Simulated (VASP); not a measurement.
Crystal: Sn2AsSe.

```
CELL_PARAMETERS angstrom
4.47457 0.00000 0.00000
0.00000 4.47457 0.00000
0.00000 0.00000 4.37754
ATOMIC_POSITIONS crystal
Sn 0.00000 0.50000 0.50000
Sn 0.50000 0.00000 0.50000
As 0.00000 0.00000 0.00000
Se 0.50000 0.50000 0.00000
```

The cell was generated, and may not be a known phase.

```yaml
Program: VASP 6.6.1
Task: relaxation of cell and atoms
Functional: PBE
Potentials_or_basis: VASP PAW PBE potentials, release 64 (Sn_d, As, Se)
Cutoff: 500 eV
k_mesh: 4 × 4 × 4
Occupations: gaussian, width 0.1 eV
Spin: no spin polarisation
```

At the start: pressure 7.8 GPa; volume 21.91 Å³/atom.

**Question.** How do energy, volume and symmetry change on relaxing?

**Answer.** Over 12 steps the energy falls by 231.6 meV/atom and the volume is 24.17 Å³/atom (+10.3 %); space group P4/mmm (No. 123, to 0.1 Å) before and after.

Step by step:
| step | energy change (eV) | largest force (eV/Å) | pressure (GPa) | volume (Å³) |
| --- | --- | --- | --- | --- |
| 1 | 0.0000 | 0.0000 | 7.76 | 87.65 |
| 2 | -0.3417 | 0.0000 | -1.53 | 101.76 |
| 3 | -0.3425 | 0.0000 | -1.22 | 101.11 |
| 4 | -0.5265 | 0.0000 | -2.09 | 102.02 |
| 5 | -0.7956 | 0.0000 | -2.99 | 103.00 |
| 6 | -0.8712 | 0.0000 | 2.79 | 92.44 |
| 7 | -0.8889 | 0.0000 | 0.82 | 95.29 |
| 8 | -0.9157 | 0.0000 | 1.53 | 94.34 |
| 9 | -0.9160 | 0.0000 | 1.49 | 94.40 |
| 10 | -0.9151 | 0.0000 | -1.12 | 98.59 |
| 11 | -0.9258 | 0.0000 | 0.15 | 96.42 |
| 12 | -0.9265 | 0.0000 | -0.02 | 96.68 |

Final structure:
```yaml
crystal:
  lattice:
    - [5.25023, 0.00000, 0.00000]
    - [0.00000, 5.25023, 0.00000]
    - [0.00000, 0.00000, 3.50729]
  atoms:
    - { symbol: Sn, position: [0.00000, 0.50000, 0.50000] }
    - { symbol: Sn, position: [0.50000, 0.00000, 0.50000] }
    - { symbol: As, position: [0.00000, 0.00000, 0.00000] }
    - { symbol: Se, position: [0.50000, 0.50000, 0.00000] }
```

Caveat: the highest band isn't always empty, so the run may have too few bands; a cell axis changed by over 15 % at a fixed basis, so the end point is rough.

The PBE cell relaxation behind this (4 atoms in its input) took 5.8 min of wall time on one MPI rank of Intel Xeon (Emerald Rapids). Command: `mpirun -np 1 vasp_std > vasp.out`. The host was shared with other jobs.

Checking the settings:

There is a warning in the output of the VASP run above:

```
Your highest band is occupied at some k-points! Unless you are
performing a calculation for an insulator or semiconductor, without
unoccupied bands, you have included TOO FEW BANDS!! Please increase
the parameter NBANDS in file INCAR to ensure that the highest band
is unoccupied at all k-points. It is always recommended to include
a few unoccupied bands to accelerate the convergence of
molecular-dynamics runs (even for insulators or semiconductors),
since the presence of unoccupied bands improves wavefunction
prediction and helps to suppress 'band-crossings'.
```

With 23 bands the highest one wasn't always empty. A run without an empty band can't tell whether further states should be occupied, and if they should, its results are off.

So the calculation was run again with this line in the INCAR, and nothing else changed:

```
NBANDS = 33
```

The warning no longer appears.

|  | first run | second run |
| --- | --- | --- |
| relaxed volume per atom (Å³) | 24.17 | 24.17 |
| relaxed length of the first cell vector (Å) | 5.250 | 5.250 |
| relaxed length of the third cell vector (Å) | 3.507 | 3.507 |

Here the values hardly move, which could only be known by checking.

Both runs used VASP 6.6.1, the later one in a build with local bug fixes. The second took 263 s on one core of an Intel Xeon 6975P-C, on a shared host.
